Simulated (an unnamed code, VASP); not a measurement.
**Cross-check of HfTe2 between VASP and the unnamed code**

Wanted: the spread between two codes on one cell, functional and k mesh. The cell is taken from a series of runs on this material, whose earlier steps may have relaxed, scaled, displaced or heated it; both programs get it as it stands.

Calculated with the unnamed code; plane waves, with VASP 6.6.1 beside it; PBEsol.

## (1) The structure

The cell holds 3 atoms: 1 Hf and 2 Te. Cell: a = 3.841 Å, b = 3.841 Å, c = 30.424 Å, α = 90.0°, β = 90.0°, γ = 120.0°. Vacuum lies along c.

Coordinates:

```xyz
3
Lattice="3.8415 0.0000 0.0000 -1.9207 3.3268 0.0000 0.0000 0.0000 30.4240" Properties=species:S:1:pos:R:3
Hf    0.0000    0.0000   10.0000
Te    0.0000    2.2179   11.7981
Te    1.9207    1.1089    8.2019
```

## (2) VASP: zone-centre phonons, PBEsol

Second derivatives magnify differences that forces hide, and they need a tight electronic threshold.

Lines of VASP's logs that name or quote its potential files are left out.

Contents of INCAR:

```
SYSTEM = HfTe2
PREC = Accurate
ENCUT = 500
EDIFF = 1E-08
NELM = 120
ISMEAR = 1
SIGMA = 0.2
LREAL = .FALSE.
ALGO = Normal
GGA = PS
NBANDS = 17
LASPH = .TRUE.
LORBIT = 11
LWAVE = .FALSE.
LCHARG = .FALSE.
ISIF = 2
LDIPOL = .TRUE.
IDIPOL = 3
DIPOL = 0.5 0.5 0.329
LVHAR = .TRUE.
IBRION = 8
GGA_COMPAT = .FALSE.
NELMDL = -8
KPAR = 2
```

Contents of POSCAR:

```
HfTe2
1.0
    3.8414815298      0.0000000000      0.0000000000
   -1.9207407649      3.3268205929      0.0000000000
    0.0000000000      0.0000000000     30.4240000000
Hf Te
1 2
Direct
    0.0000000000      0.0000000000      0.3286878780
    0.3333333333      0.6666666667      0.3877894689
    0.6666666667      0.3333333333      0.2695862871
```

Contents of KPOINTS:

```
Automatic mesh
0
Gamma
12 12 1
0 0 0
```

Potentials, in the order of the species: Hf_pv and Te (PBE family, release 64).

Started as:

```console
mpirun -np 2 vasp_std
```

Numbers of over 12 decimals in the logs are rounded to 6 here.

What it wrote:

```text
[banner, memory and clock lines left out]
running    2 mpi-ranks, on    1 nodes
 distrk:  each k-point on    1 cores,    2 groups
 distr:  one band on    1 cores,    1 groups

 POSCAR found type information on POSCAR HfTe
 POSCAR found :  2 types and       3 ions
|                                                                             |
|               ----> ADVICE to this user running VASP <----                  |
|                                                                             |
|     You enforced a specific xc type in the INCAR file but a different       |
|     [... a line on the potential file left out ...]
|     I HOPE YOU KNOW WHAT YOU ARE DOING!                                     |
|                                                                             |

 LDA part: xc-table for (Slater+PW92), standard interpolation
 POSCAR, INCAR and KPOINTS ok, starting setup
 FFT: planning ... GRIDC
 FFT: planning ... GRID_SOFT
 FFT: planning ... GRID
 WAVECAR not read
 entering main loop
       N       E                     dE             d eps       ncg     rms          rms(c)
DAV:   1     0.945266078893E+02    0.94527E+02   -0.85126E+03   806   0.863E+02
DAV:   2    -0.112328979016E+02   -0.10576E+03   -0.10392E+03   871   0.150E+02
DAV:   3    -0.205005310874E+02   -0.92676E+01   -0.92314E+01   949   0.439E+01
DAV:   4    -0.207302794289E+02   -0.22975E+00   -0.22951E+00  1049   0.768E+00
DAV:   5    -0.207328419466E+02   -0.25625E-02   -0.25619E-02  1033   0.850E-01
DAV:   6    -0.207329104734E+02   -0.68527E-04   -0.68524E-04  1066   0.952E-02
DAV:   7    -0.207329118216E+02   -0.13481E-05   -0.13483E-05  1019   0.144E-02
DAV:   8    -0.207329118631E+02   -0.41582E-07   -0.41284E-07  1067   0.195E-03    0.457E+01
DAV:   9    -0.200029477724E+02    0.72996E+00   -0.23858E+00   694   0.669E+00    0.314E+01
DAV:  10    -0.199274103028E+02    0.75537E-01   -0.15085E+00   822   0.621E+00    0.832E+00
DAV:  11    -0.198643137721E+02    0.63097E-01   -0.29769E-01   791   0.255E+00    0.827E-01
DAV:  12    -0.198629250677E+02    0.13887E-02   -0.26283E-02   922   0.799E-01    0.961E-01
DAV:  13    -0.198619521642E+02    0.97290E-03   -0.65231E-03   897   0.392E-01    0.343E-01
DAV:  14    -0.198621226926E+02   -0.17053E-03   -0.66286E-04   804   0.128E-01    0.225E-01
[...]
DAV:  23    -0.198628355810E+02   -0.89734E-05   -0.22062E-07   767   0.109E-03    0.118E-03
DAV:  24    -0.198628404741E+02   -0.48931E-05   -0.15225E-07   798   0.821E-04    0.485E-04
DAV:  25    -0.198628429021E+02   -0.24280E-05   -0.51510E-08   790   0.566E-04    0.683E-04
DAV:  26    -0.198628432259E+02   -0.32382E-06   -0.14296E-09   767   0.155E-04    0.239E-04
DAV:  27    -0.198628435159E+02   -0.29000E-06   -0.15746E-09   605   0.136E-04    0.982E-05
DAV:  28    -0.198628435523E+02   -0.36451E-07    0.46805E-10   706   0.454E-05    0.429E-05
DAV:  29    -0.198628435815E+02   -0.29138E-07    0.53643E-10   559   0.331E-05    0.285E-05
DAV:  30    -0.198628435876E+02   -0.61434E-08    0.63537E-10   565   0.153E-05
   1 F= -.19862844E+02 E0= -.19863349E+02  d E =0.151655E-02
 Linear response reoptimize wavefunctions to high precision
DAV:   1    -0.198628435900E+02   -0.23367E-08    0.64426E-10   597   0.856E-06
DAV:   2    -0.198628435900E+02   -0.11823E-10    0.65643E-10   468   0.378E-06
 Linear response DOF=           4
 Linear response progress:
  Degree of freedom:   1/  4
       N       E                     dE             d eps       ncg     rms          rms(c)
RMM:   1    -0.214371419783E+00   -0.21437E+00    0.48212E+00  1595   0.132E+01
RMM:   2    -0.223248528342E+00   -0.88771E-02   -0.40021E-02  2242   0.126E+00    0.430E-01
RMM:   3    -0.222878166991E+00    0.37036E-03   -0.22135E-03  3130   0.227E-01    0.130E-01
RMM:   4    -0.222589986249E+00    0.28818E-03   -0.19436E-04  3208   0.672E-02    0.113E-01
RMM:   5    -0.222263938153E+00    0.32605E-03   -0.42937E-05  2954   0.409E-02    0.112E-02
RMM:   6    -0.222224962146E+00    0.38976E-04   -0.46189E-06  3423   0.127E-02    0.291E-03
RMM:   7    -0.222231782098E+00   -0.68200E-05   -0.71486E-07  3109   0.447E-03    0.311E-03
RMM:   8    -0.222231433270E+00    0.34883E-06   -0.97173E-08  3389   0.150E-03    0.214E-03
RMM:   9    -0.222231107103E+00    0.32617E-06    0.70267E-08  3380   0.611E-04    0.633E-04
RMM:  10    -0.222230817415E+00    0.28969E-06    0.12344E-07  3529   0.259E-04    0.316E-04
RMM:  11    -0.222230820798E+00   -0.33831E-08    0.28455E-08  3516   0.120E-04    0.267E-04
 first order change of Fermi-energy  -0.76032E-03
 force on displaced ion       1 direction 1 :  -4.001   0.000   0.000
 Linear response progress:
  Degree of freedom:   2/  4
       N       E                     dE             d eps       ncg     rms          rms(c)
RMM:   1    -0.269781188193E+00   -0.26978E+00    0.49353E+00   751   0.130E+01
RMM:   2    -0.274657034639E+00   -0.48758E-02   -0.65172E-02  1102   0.144E+00    0.647E-01
RMM:   3    -0.259797422631E+00    0.14860E-01   -0.35819E-02  1152   0.638E-01    0.354E-01
RMM:   4    -0.257893120986E+00    0.19043E-02   -0.18902E-03  1224   0.185E-01    0.225E-01
RMM:   5    -0.257798013642E+00    0.95107E-04   -0.32234E-04  1420   0.696E-02    0.181E-01
RMM:   6    -0.257600099425E+00    0.19791E-03   -0.22808E-04  1228   0.627E-02    0.288E-02
RMM:   7    -0.257643384844E+00   -0.43285E-04   -0.40430E-05  1443   0.221E-02    0.199E-02
RMM:   8    -0.257639350386E+00    0.40345E-05   -0.64856E-06  1482   0.696E-03    0.207E-02
RMM:   9    -0.257787134697E+00   -0.14778E-03   -0.88310E-06  1216   0.133E-02    0.424E-02
RMM:  10    -0.257767398874E+00    0.19736E-04   -0.11088E-06  1422   0.344E-03    0.236E-02
RMM:  11    -0.257774363030E+00   -0.69642E-05    0.18998E-06  1263   0.220E-03    0.143E-02
RMM:  12    -0.257799434432E+00   -0.25071E-04   -0.15193E-06  1249   0.433E-03    0.630E-03
RMM:  13    -0.257804832427E+00   -0.53980E-05   -0.11620E-06  1297   0.169E-03    0.507E-03
RMM:  14    -0.257813713092E+00   -0.88807E-05   -0.74006E-07  1303   0.152E-03    0.246E-03
RMM:  15    -0.257812314711E+00    0.13984E-05   -0.24316E-07  1273   0.103E-03    0.700E-04
RMM:  16    -0.257810186513E+00    0.21282E-05    0.15586E-07  1344   0.768E-04    0.170E-04
RMM:  17    -0.257808540908E+00    0.16456E-05   -0.30664E-07  1415   0.333E-04    0.160E-04
RMM:  18    -0.257806429351E+00    0.21116E-05   -0.13783E-07  1305   0.256E-04    0.156E-04
RMM:  19    -0.257805699286E+00    0.73007E-06   -0.83967E-08  1388   0.107E-04    0.792E-05
RMM:  20    -0.257805457808E+00    0.24148E-06   -0.51661E-08  1382   0.431E-05    0.871E-05
RMM:  21    -0.257805284745E+00    0.17306E-06   -0.33204E-08  1284   0.326E-05    0.939E-05
RMM:  22    -0.257805279511E+00    0.52345E-08   -0.15856E-08  1389   0.134E-05    0.777E-05
 first order change of Fermi-energy   0.62478E-01
 force on displaced ion       1 direction 3 :   0.000  -0.000 -15.724
 Linear response progress:
  Degree of freedom:   3/  4
       N       E                     dE             d eps       ncg     rms          rms(c)
RMM:   1    -0.422117465882E-01   -0.42212E-01    0.44049E-02  6140   0.102E+00
RMM:   2    -0.428796652236E-01   -0.66792E-03   -0.22030E-03  4769   0.245E-01    0.275E-01
RMM:   3    -0.429776757840E-01   -0.98011E-04   -0.27324E-04  4464   0.885E-02    0.171E-01
RMM:   4    -0.431594345966E-01   -0.18176E-03   -0.85229E-05  4426   0.506E-02    0.120E-02
RMM:   5    -0.431468284318E-01    0.12606E-04   -0.55997E-06  4662   0.133E-02    0.690E-03
RMM:   6    -0.431334661040E-01    0.13362E-04   -0.87836E-07  4650   0.529E-03    0.282E-03
RMM:   7    -0.431329585513E-01    0.50755E-06   -0.74951E-08  4938   0.152E-03    0.205E-03
RMM:   8    -0.431315903011E-01    0.13683E-05   -0.82508E-09  4664   0.551E-04    0.595E-04
RMM:   9    -0.431319099431E-01   -0.31964E-06   -0.67258E-09  4940   0.197E-04    0.335E-04
RMM:  10    -0.431319277841E-01   -0.17841E-07    0.60976E-09  4872   0.742E-05    0.881E-05
RMM:  11    -0.431319149116E-01    0.12872E-07    0.43733E-09  4923   0.253E-05    0.322E-05
RMM:  12    -0.431318882953E-01    0.26616E-07   -0.10322E-09  4657   0.109E-05    0.525E-06
RMM:  13    -0.431318857732E-01    0.25221E-08   -0.34693E-09  4934   0.496E-06    0.123E-06
 first order change of Fermi-energy   0.26175E-03
 force on displaced ion       2 direction 1 :  -3.383  -0.000   0.001
 Linear response progress:
  Degree of freedom:   4/  4
       N       E                     dE             d eps       ncg     rms          rms(c)
RMM:   1    -0.101209206749E+00   -0.10121E+00    0.21421E-02  1615   0.158E+00
RMM:   2    -0.763908493893E-01    0.24818E-01   -0.12050E-02  1294   0.522E-01    0.515E-01
RMM:   3    -0.731430515660E-01    0.32478E-02   -0.10010E-02  1187   0.336E-01    0.251E-01
RMM:   4    -0.726406821144E-01    0.50237E-03   -0.66065E-04   994   0.112E-01    0.159E-01
RMM:   5    -0.727772399095E-01   -0.13656E-03   -0.97260E-05  1187   0.431E-02    0.295E-02
RMM:   6    -0.728463248684E-01   -0.69085E-04   -0.76743E-06  1244   0.123E-02    0.152E-02
RMM:   7    -0.729147237502E-01   -0.68399E-04   -0.24670E-06  1145   0.634E-03    0.319E-03
RMM:   8    -0.729371319090E-01   -0.22408E-04   -0.78497E-07  1148   0.279E-03    0.176E-03
RMM:   9    -0.729747575097E-01   -0.37626E-04   -0.11239E-06  1155   0.292E-03    0.721E-04
RMM:  10    -0.729936410091E-01   -0.18883E-04   -0.39951E-07  1142   0.153E-03    0.459E-04
RMM:  11    -0.730079197659E-01   -0.14279E-04   -0.49192E-07  1187   0.151E-03    0.247E-04
RMM:  12    -0.730108578265E-01   -0.29381E-05   -0.18618E-07  1205   0.890E-04    0.164E-04
RMM:  13    -0.730116668022E-01   -0.80898E-06   -0.17122E-07  1188   0.772E-04    0.110E-04
RMM:  14    -0.730104779471E-01    0.11889E-05   -0.37893E-09  1226   0.307E-04    0.567E-05
[...]
RMM:  18    -0.730080124048E-01    0.42391E-06   -0.38494E-09  1205   0.580E-05    0.597E-06
RMM:  19    -0.730079713559E-01    0.41049E-07   -0.12012E-08  1146   0.116E-05    0.405E-06
RMM:  20    -0.730079605501E-01    0.10806E-07   -0.23308E-10  1116   0.122E-05    0.285E-06
RMM:  21    -0.730079887621E-01   -0.28212E-07   -0.44199E-10  1143   0.746E-06    0.188E-06
RMM:  22    -0.730080590813E-01   -0.70319E-07   -0.16715E-09  1083   0.436E-06    0.160E-06
RMM:  23    -0.730081208106E-01   -0.61729E-07    0.12492E-09  1028   0.342E-06    0.724E-07
RMM:  24    -0.730081666131E-01   -0.45802E-07    0.21568E-09  1038   0.365E-06    0.305E-07
RMM:  25    -0.730081728990E-01   -0.62859E-08    0.21205E-09   814   0.225E-06    0.197E-07
 first order change of Fermi-energy  -0.48484E-01
 force on displaced ion       2 direction 3 :  -0.000   0.000  -7.595
 Linear response finished
```

Hardware: 2 MPI ranks of Intel Xeon Platinum 8259CL at 2.50GHz (Skylake/Cascade Lake), shared host.

OUTCAR, selected parts (step 2):

```text
ion  position               nearest neighbor table
   1  0.000  0.000  0.329-   3 2.86   2 2.86   3 2.86   2 2.86   3 2.86   2 2.86
   2  0.333  0.667  0.388-   1 2.86   1 2.86   1 2.86
   3  0.667  0.333  0.270-   1 2.86   1 2.86   1 2.86

  LATTYP: Found a hexagonal cell.
 ALAT       =     3.8414815298
 C/A-ratio  =     7.9198610651

 Subroutine GETGRP returns: Found 12 space group operations
 (whereof  6 operations were pure point group operations)

The static configuration has the point symmetry C_3v.
 The point group associated with its full space group is D_3d.

 Found     19 irreducible k-points:

   k-points           NKPTS =     19   k-points in BZ     NKDIM =     19   number of bands    NBANDS=     17

   dimension x,y,z NGX =    28 NGY =   28 NGZ =  224
   dimension x,y,z NGXF=    56 NGYF=   56 NGZF=  448

   ENCUT  =  500.0 eV  36.75 Ry    6.06 a.u.   7.00  7.00 55.47*2*pi/ulx,y,z

   NELECT =      22.0000    total number of electrons

 k-points in reciprocal lattice and weights: Automatic mesh
   0.00000000  0.00000000  0.00000000       0.007
   0.08333333  0.00000000  0.00000000       0.042
   0.16666667  0.00000000  0.00000000       0.042
   0.25000000  0.00000000  0.00000000       0.042
   0.33333333  0.00000000  0.00000000       0.042
   0.41666667  0.00000000  0.00000000       0.042
   0.50000000  0.00000000  0.00000000       0.021
   0.08333333  0.08333333  0.00000000       0.042
   0.16666667  0.08333333  0.00000000       0.083
[...]
0.33333333  0.25000000  0.00000000       0.083
   0.33333333  0.33333333  0.00000000       0.014

 dipolmoment           0.000000      0.000000     -0.000000 electrons x Angstroem

 average (electrostatic) potential at core
       1 -45.1926       2 -96.1546       3 -96.1546

  Total        0.4771564      0.4771564     -0.0399839     -0.0000000     -0.0000000      0.0000000
  in kB        1.9661963      1.9661963     -0.1647600     -0.0000000     -0.0000000      0.0000000
  external PRESSURE =       1.2558776 kB  Pullay stress =       0.0000000 kB

  energy-cutoff  :      500.00
  volume of cell :      388.82
      direct lattice vectors                 reciprocal lattice vectors
     3.841481530  0.000000000  0.000000000     0.260316233  0.150293647  0.000000000
    -1.920740765  3.326820593  0.000000000     0.000000000  0.300587294  0.000000000
     0.000000000  0.000000000 30.424000000     0.000000000  0.000000000  0.032868788

 POSITION                                       TOTAL-FORCE (eV/Angst)
 -----------------------------------------------------------------------------------
      0.00000      0.00000     10.00000         0.000000      0.000000      0.000000
     -0.00000      2.21788     11.79811        -0.000000     -0.000000     -0.009176
      1.92074      1.10894      8.20189         0.000000      0.000000      0.009176
 -----------------------------------------------------------------------------------
    total drift:                               -0.000000     -0.000000      0.000003

 Eigenvectors and eigenvalues of the dynamical matrix
 ----------------------------------------------------

   1 f  =    5.629623 THz    35.371965 2PiTHz  187.784014 cm-1    23.282240 meV
             X         Y         Z           dx          dy          dz
      0.000000  0.000000 10.000000     0.000000    0.000000   -0.826084
     -0.000000  2.217880 11.798107     0.000000    0.000000    0.398488
      1.920741  1.108940  8.201893    -0.000000   -0.000000    0.398488

   2 f  =    4.386178 THz    27.559171 2PiTHz  146.307160 cm-1    18.139768 meV
             X         Y         Z           dx          dy          dz
      0.000000  0.000000 10.000000     0.000000    0.000000   -0.000000
     -0.000000  2.217880 11.798107     0.000000    0.000000    0.707107
      1.920741  1.108940  8.201893    -0.000000   -0.000000   -0.707107

   3 f  =    3.051872 THz    19.175478 2PiTHz  101.799497 cm-1    12.621523 meV
             X         Y         Z           dx          dy          dz
      0.000000  0.000000 10.000000     0.766974    0.000004    0.000000
     -0.000000  2.217880 11.798107    -0.453735   -0.000003   -0.000000
      1.920741  1.108940  8.201893    -0.453735   -0.000003    0.000000

   4 f  =    3.051872 THz    19.175478 2PiTHz  101.799497 cm-1    12.621523 meV
             X         Y         Z           dx          dy          dz
      0.000000  0.000000 10.000000    -0.000004    0.766974   -0.000000
     -0.000000  2.217880 11.798107     0.000003   -0.453735   -0.000000
      1.920741  1.108940  8.201893     0.000003   -0.453735   -0.000000

   5 f  =    3.020606 THz    18.979025 2PiTHz  100.756559 cm-1    12.492216 meV
             X         Y         Z           dx          dy          dz
      0.000000  0.000000 10.000000    -0.000000   -0.000000   -0.000000
     -0.000000  2.217880 11.798107    -0.707107   -0.000006    0.000000
      1.920741  1.108940  8.201893     0.707107    0.000006   -0.000000

   6 f  =    3.020606 THz    18.979025 2PiTHz  100.756559 cm-1    12.492216 meV
             X         Y         Z           dx          dy          dz
      0.000000  0.000000 10.000000    -0.000000    0.000000    0.000000
     -0.000000  2.217880 11.798107     0.000006   -0.707107    0.000000
      1.920741  1.108940  8.201893    -0.000006    0.707107    0.000000

   7 f/i=    0.000590 THz     0.003704 2PiTHz    0.019665 cm-1     0.002438 meV
             X         Y         Z           dx          dy          dz
      0.000000  0.000000 10.000000     0.082945    0.636295    0.000000
     -0.000000  2.217880 11.798107     0.070103    0.537782    0.000000
      1.920741  1.108940  8.201893     0.070103    0.537782    0.000000

   8 f/i=    0.000590 THz     0.003704 2PiTHz    0.019665 cm-1     0.002438 meV
             X         Y         Z           dx          dy          dz
      0.000000  0.000000 10.000000    -0.636295    0.082945    0.000000
     -0.000000  2.217880 11.798107    -0.537782    0.070103    0.000000
      1.920741  1.108940  8.201893    -0.537782    0.070103    0.000000

   9 f/i=    0.552439 THz     3.471075 2PiTHz   18.427373 cm-1     2.284702 meV
             X         Y         Z           dx          dy          dz
      0.000000  0.000000 10.000000    -0.000000    0.000000   -0.563548
     -0.000000  2.217880 11.798107    -0.000000    0.000000   -0.584129
      1.920741  1.108940  8.201893    -0.000000    0.000000   -0.584129

 ELASTIC MODULI CONTR FROM IONIC RELAXATION (kBar)
 Direction    XX          YY          ZZ          XY          YZ          ZX
 --------------------------------------------------------------------------------
 XX         -69.4800    -36.0965   -118.7110     -0.0000     46.2797      0.0000
 YY         -36.0965    -69.4800   -118.7110     -0.0000    -46.2797      0.0000
 ZZ        -118.7110   -118.7110   -266.9591     -0.0000      0.0000      0.0000
 XY          -0.0000     -0.0000     -0.0000    -16.6917     -0.0000     41.7971
 YZ          46.2797    -46.2797      0.0000     -0.0000   -128.3157      0.0000
 ZX           0.0000      0.0000      0.0000     41.7971      0.0000   -104.6627
 --------------------------------------------------------------------------------

 vacuum level on the upper side and lower side of the slab         2.332         2.332
```

Energies printed during the response cycles are not total energies of the cell. Harder data sets than Hf_pv exist (the GW ones), and pressures, volumes and forces can shift noticeably with them. The PAW data sets were made with PBE, which is usual practice but a small mismatch for other functionals.

## Rerun: the dipole correction in a response run

The input of VASP's phonon run in step 2 combines linear response (IBRION = 8) with the dipole correction (LDIPOL). VASP doesn't warn of that, but in this version the combination can spoil the modes that move atoms along the normal. The modes show it: a free slab can be moved in any direction at no cost, so three of them must be zero, yet only two lie within 10 cm⁻¹ of zero.

The rerun leaves the dipole correction out. Changes to INCAR:

```diff
-LDIPOL = .TRUE.
-IDIPOL = 3
-DIPOL = 0.5 0.5 0.329
-LVHAR = .TRUE.
-KPAR = 2
+KPAR = 8
```

KPAR shares the k points among the ranks. Before and after:

| run | LDIPOL |
| --- | --- |
| first run | on |
| rerun | off |
| finite displacements | on |

The modes in cm⁻¹, with imaginary ones negative and each column sorted, so that a row need not be the same vibration throughout:

| no. | first run | rerun | finite displacements |
| --- | --- | --- | --- |
| 1 | -18.4 | 0.0 | 0.0 |
| 2 | 0.0 | 0.0 | 0.0 |
| 3 | 0.0 | 0.0 | 0.0 |
| 4 | 100.8 | 100.8 | 100.7 |
| 5 | 100.8 | 100.8 | 100.7 |
| 6 | 101.8 | 101.8 | 101.9 |
| 7 | 101.8 | 101.8 | 101.9 |
| 8 | 146.3 | 146.3 | 146.3 |
| 9 | 187.8 | 185.1 | 185.2 |

Finite displacements (IBRION = 6) are an independent check, and do work with the dipole correction. Row by row, the rerun and that check differ by at most 0.1 cm⁻¹. The first run was on 2 MPI ranks of Intel Xeon Platinum 8259CL at 2.50GHz (Skylake/Cascade Lake), shared host. The new runs used another build of VASP 6.6.1, on 8 MPI ranks of AMD EPYC (Zen 3) in a virtual machine, shared host.

Row by row, the first run and the rerun differ most at no. 1 (-18.4 against 0.0 cm⁻¹). These values supersede the first ones. Other numbers and conclusions above still rest on the first settings, and may be off too.

(Continued in part 2 of 2.)

[Lines on the potential files, build, host, timing and source positions are cut from VASP's logs without a mark.]

[Logs are printed without paths, hosts, clocks, repeated set-up lines and the standing remarks that a program may print on its own settings, such as how far it seeks lower states.]

[Hosts, paths, dates, database ids (printed as entryN), source tags and the programs' standing remarks are cut or masked in the printed files.]

[VASP runs that did not converge can be left out without a line of their own.]
